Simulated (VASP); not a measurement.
# GW-BSE spectrum of NaCl, part 4 of 4

Wanted: the lowest vertical excitons of NaCl and its absorption. The cell is of the rock-salt type, one of the forms listed for this formula. The start is a cell from a database of measured crystal structures.

VASP 6.6.1, plane waves and PAW; the level of theory is named at each step.

So far, quasiparticle gap on the mesh (eV): step 4 (G0W0) 7.89.

The database entry behind the starting cell differs from later determinations by our own check (an axis about 0.4 % short against later determinations), so it need not match the best structure at ambient conditions.

### Step 6. Independent quasiparticles

This step: BSE on G0W0 on PBE, independent quasiparticles; plane waves and PAW (Cl_GW, Na_sv_GW) (VASP 6.6.1).

With LADDER and LHARTREE off the pairs don't interact at all, so the lowest line must equal the direct gap.

Contents of INCAR:

```
SYSTEM = NaCl
PREC = Accurate
ENCUT = 400
ISMEAR = 0
SIGMA = 0.01
LREAL = .FALSE.
GGA = PE
NBANDS = 104
ALGO = BSE
NBANDSO = 3
NBANDSV = 4
OMEGAMAX = 25
NEDOS = 1000
CSHIFT = 0.1
PRECFOCK = Fast
LWAVE = .FALSE.
LCHARG = .FALSE.
ENCUTGW = 100
ANTIRES = 0
LADDER = .FALSE.
LHARTREE = .FALSE.
```

Contents of POSCAR:

```
NaCl
1.0
    0.0000000000      2.8100000000      2.8100000000
    2.8100000000      0.0000000000      2.8100000000
    2.8100000000      2.8100000000      0.0000000000
Cl Na
1 1
Direct
    0.5000000000      0.5000000000      0.5000000000
    0.0000000000      0.0000000000      0.0000000000
```

Contents of KPOINTS:

```
Automatic mesh
0
Gamma
10 10 10
0 0 0
```

PAW data sets: Cl_GW and Na_sv_GW (PBE family, release 64).

Started as:

```
> mpirun -np 8 vasp_std
```

Log:

```text
[banner, memory and clock lines left out]
 LDA part: xc-table for (Slater+PW92), standard interpolation
 found WAVECAR, reading the header
 POSCAR, INCAR and KPOINTS ok, starting setup
 FFT: planning ... GRIDC
 FFT: planning ... GRID_SOFT
 FFT: planning ... GRID
 reading WAVECAR
 the WAVECAR file was read successfully
 initial charge from wavefunction
 available memory per node:     41.90 GB, setting MAXMEM to     42904

 Doing            0  frequencies on each core in blocks of            0
 parallelization over k-points
 Using distributed matrix
 Using distributed eigensolver
 allocating two-electron 4 orbital integral table    3    4    3    4
 BSE setting up matrix
 available memory per node:     41.23 GB, setting MAXMEM to     42222
 Calculate matrix elements of the BSE Hamiltonian:
 Workload is divided into blocks of two-electron 4 orbital integrals computed in
  parallel.
 Each block/integral has dimensions  of (   3,   4,   3,   4) orbitals
 Total number of blocks/integrals:               500500
 Number of spins:                                     1
 Number of kpoints:                                1000
 Spin channel:                                        1
  Number of blocks of unoccupied bands:               1
  Number of blocks of occupied bands:                 1
 Number of rows/columns of blocks:                 1000

                                                        Time (sec)
               Integrals                 Ranks       Real         CPU
  [         1 -       8000/    500500]     8         0.36        0.00
  [      8001 -      16000/    500500]     8         0.69        0.00
  [     16001 -      24000/    500500]     8         1.01        0.00
  [     24001 -      32000/    500500]     8         1.36        0.00
  [     32001 -      40000/    500500]     8         1.75        0.00
  [     40001 -      48000/    500500]     8         2.14        0.00
  [     48001 -      56000/    500500]     8         2.52        0.00
  [     56001 -      64000/    500500]     8         2.89        0.00
  [     64001 -      72000/    500500]     8         3.20        0.00
  [     72001 -      80000/    500500]     8         3.58        0.00
  [     80001 -      88000/    500500]     8         3.90        0.00
  [     88001 -      96000/    500500]     8         4.25        0.00
  [     96001 -     104000/    500500]     8         4.63        0.00
  [    104001 -     112000/    500500]     8         4.96        0.00
  [    112001 -     120000/    500500]     8         5.28        0.00
  [    120001 -     128000/    500500]     8         5.64        0.00
  [    128001 -     136000/    500500]     8         6.01        0.00
  [    136001 -     144000/    500500]     8         6.36        0.00
  [    144001 -     152000/    500500]     8         6.67        0.00
  [    152001 -     160000/    500500]     8         6.98        0.00
  [    160001 -     168000/    500500]     8         7.30        0.00
  [    168001 -     176000/    500500]     8         7.63        0.00
  [    176001 -     184000/    500500]     8         8.06        0.00
  [    184001 -     192000/    500500]     8         8.39        0.00
  [    192001 -     200000/    500500]     8         8.70        0.00
  [    200001 -     208000/    500500]     8         9.02        0.00
  [    208001 -     216000/    500500]     8         9.32        0.00
  [    216001 -     224000/    500500]     8         9.70        0.00
  [    224001 -     232000/    500500]     8        10.08        0.00
  [    232001 -     240000/    500500]     8        10.40        0.00
  [    240001 -     248000/    500500]     8        10.70        0.00
  [    248001 -     256000/    500500]     8        11.01        0.00
  [    256001 -     264000/    500500]     8        11.31        0.00
  [    264001 -     272000/    500500]     8        11.64        0.00
  [    272001 -     280000/    500500]     8        11.93        0.00
  [    280001 -     288000/    500500]     8        12.24        0.00
  [    288001 -     296000/    500500]     8        12.58        0.00
  [    296001 -     304000/    500500]     8        12.93        0.00
  [    304001 -     312000/    500500]     8        13.22        0.00
  [    312001 -     320000/    500500]     8        13.52        0.00
  [    320001 -     328000/    500500]     8        13.81        0.00
  [    328001 -     336000/    500500]     8        14.15        0.00
  [    336001 -     344000/    500500]     8        14.46        0.00
  [    344001 -     352000/    500500]     8        14.76        0.00
  [    352001 -     360000/    500500]     8        15.06        0.00
  [    360001 -     368000/    500500]     8        15.42        0.00
  [    368001 -     376000/    500500]     8        15.74        0.00
  [    376001 -     384000/    500500]     8        16.04        0.00
  [    384001 -     392000/    500500]     8        16.34        0.00
  [    392001 -     400000/    500500]     8        16.61        0.00
  [    400001 -     408000/    500500]     8        16.93        0.00
  [    408001 -     416000/    500500]     8        17.21        0.00
  [    416001 -     424000/    500500]     8        17.54        0.00
  [    424001 -     432000/    500500]     8        17.85        0.00
[...]
[    496001 -     500000/    500500]     8        20.56        0.00
  [    500001 -     500500/    500500]     8        20.60        0.00

[... 7 parts as in an earlier step ...]
```

Elapsed: 5.4 min, on 8 MPI ranks of Intel Xeon 6975P-C (Granite Rapids), shared host; peak memory 11 GiB.

OUTCAR, selected parts (step 6):

```text
   NELECT =      16.0000    total number of electrons

 E-fermi :   1.2810

[... 8 parts as in an earlier step ...]

[... 2 further parts left out ...]
```

Numbers from this step:

* lowest excitation: 7.888 eV

The imaginary dielectric function, xx has structure finer than the step of the table below, so its rows give means over 1 eV, whole bins alone (the curve runs from 0 to 25 eV). Peaks (eV: height): 9.2: 1.49, 10.6: 3.48, 12.0: 5.36, 13.0: 3.90, 14.0: 4.90.

From 3 filled and 4 empty bands alone, without any pair above OMEGAMAX = 25 eV, so strength is missing wherever others contribute; lines are broadened by CSHIFT, which also makes the tail under the first line. The imaginary dielectric function, xx by photon energy; means over each step:

photon energy (eV), imaginary dielectric function, xx and a bar:
```
        1       0.00 
        2       0.00 
        3       0.01 
        4       0.01 
        5       0.01 
        6       0.02 
        7       0.03 
        8       0.28 ##
        9       0.73 #####
       10       1.45 ###########
       11       2.86 #####################
       12       3.89 #############################
       13       3.11 #######################
       14       4.08 ##############################
       15       2.83 #####################
       16       1.37 ##########
       17       0.58 ####
       18       0.13 #
       19       0.03 
       20       0.02 
       21       0.01 
       22       0.01 
       23       0.01 
       24       0.01
```

The lowest excitation lies at 7.888 eV, +824 meV against the Tamm-Dancoff singlet. No second mesh in this session tests these energies, peaks and heights.

### Step 7. Summary

This step: BSE on G0W0 on PBE; plane waves and PAW (VASP 6.6.1).

No new run; the numbers come from the runs before.

Cost is wall time times ranks on a shared host, for this step alone, without the steps before it. Excitations by level:

```
                     level  first excitation (eV)  cost (core minutes)
         BSE, Tamm-Dancoff                  7.065                73.76
independent quasiparticles                  7.888                43.35
```

### Step 8. Results

| Quantity | Value |
| --- | --- |
| BSE, Tamm-Dancoff | lowest vertical excitation 7.065 eV; direct gap 7.888 eV |
| independent quasiparticles | lowest vertical excitation 7.888 eV; direct gap 7.888 eV |

What this shows: The Bethe-Salpeter equation puts the lowest vertical singlet excitation at 7.065 eV, 0.82 eV below the direct gap of 7.888 eV; the states within 10 meV of it carry 100 % of the strength of the strongest such group among the lowest 40 states. Attraction and local fields together move the centre of weight of eps2 xx over the computed range by -2.29 eV against the run of independent quasiparticles. The spectra were run on one mesh, so the distance from the gap isn't shown to be converged; coarse meshes tend to overstate it. Bands, response cutoff and mesh of the GW step weren't tested in this session. Only the bands set by NBANDSO and NBANDSV form pairs, and any pair above OMEGAMAX = 25 eV is dropped, so the spectrum is that of this window; the window can cut degenerate bands. Not tabulated here, as repeats of values shown or as unfit to read for their mesh, reference level or band range: eps2 curves (empty bands); eps1 curves and static values (BSE, empty bands, independent quasiparticles); line lists of runs without attraction (independent quasiparticles).

### A fault in the set-up: too few frequencies

The run discussed here is shown in an earlier part, not in this one.

One setting of the G0W0 run needs a second look, although the log doesn't warn of it: the frequency grid. NOMEGA = 48 has to cover frequencies up to 171 eV, and near 10 eV its points are 1.50 eV apart. Unless CSHIFT is set, fewer frequencies also mean a wider broadening of the response, and a wide broadening shifts the quasiparticle levels.

The rerun takes more frequencies, sets the end of the grid's dense part (OMEGAMAX), and fixes CSHIFT so that grid and broadening can be tested one at a time. After a fresh ground state and empty bands, the GW step runs with these changes:

```diff
-NOMEGA = 48
+NOMEGA = 384
+MAXMEM = 1400
+OMEGAMAX = 30
+CSHIFT = 0.2
```

MAXMEM only caps each rank's memory. Started by `mpirun -np 13 vasp_std`, it gives these band edges in OUTCAR:

```text
 k-point   1 :       0.0000    0.0000    0.0000
  band No.  KS-energies  QP-energies   sigma(KS)   V_xc(KS)     V^pw_x(r,r')   Z            occupation Imag(sigma)
    ...
      8      -0.8754      -2.6510     -16.7592     -14.5356     -18.8561       0.7985       2.0000       0.0240
      9       4.2803       5.1917      -7.1051      -8.1647      -4.1364       0.8602       0.0000      -0.0307
```

The series that tests it:

| run | NOMEGA | OMEGAMAX (eV) | CSHIFT (eV) | spacing near 10 eV (eV) | gap (eV) | wall time |
| --- | --- | --- | --- | --- | --- | --- |
| first run | 48 | default | default | 1.50 | 7.888 | 18 min |
| the same again | 48 | default | default | 1.50 | 7.888 | 20 min |
| test | 192 | 30 | 0.4 | 0.29 | 7.846 | 19 min |
| test | 192 | 30 | 0.2 | 0.29 | 7.844 | 18 min |
| rerun | 384 | 30 | 0.2 | 0.15 | 7.843 | 19 min |

Doubling the grid from 192 to 384 points moves the gap by 1 meV. Halving the broadening from 0.4 to 0.2 eV moves it by 2 meV. That leaves about 0.02 eV of doubt from the frequency integration. The first run was on 8 MPI ranks of Intel Xeon 6975P-C (Granite Rapids), shared host. The new runs used another build of VASP 6.6.1, on 13 MPI ranks of AMD EPYC (Zen 4) in a virtual machine, shared host.

The Bethe-Salpeter steps read the quasiparticle levels and the screening, so they were run again on the new ones:

| step | lowest excitation, first (eV) | rerun (eV) | below the direct gap, first (eV) | below it, rerun (eV) | wall time |
| --- | --- | --- | --- | --- | --- |
| BSE, Tamm-Dancoff | 7.065 | 7.023 | 0.824 | 0.819 | 9.2 min → 6.7 min |
| independent quasiparticles | 7.888 | 7.843 | 0.000 | 0.000 | 5.4 min → 3.2 min |

The quasiparticle gap on this mesh is 7.84 eV, not 7.89 eV: the first grid put it 0.05 eV too high. Any other number above that rests on the quasiparticle levels is still that of the coarse grid. Convergence in the bands, the response cutoff and the k mesh is a separate matter, which this test doesn't settle.

[Lines on the potential files, build, host, timing and source positions are cut from VASP's logs without a mark.]

[Logs are printed without paths, hosts, clocks, repeated set-up lines and the standing remarks that a program may print on its own settings, such as how far it seeks lower states.]

[Hosts, paths, dates, database ids (printed as entryN), source tags and the programs' standing remarks are cut or masked in the printed files.]

[Pressures printed for these runs are not shown converged in the cutoff: they can be off by several GPa and have the wrong sign.]

[In band tables of VASP the shares of atoms and orbitals are scaled to a sum of 1 inside the atoms' spheres.]
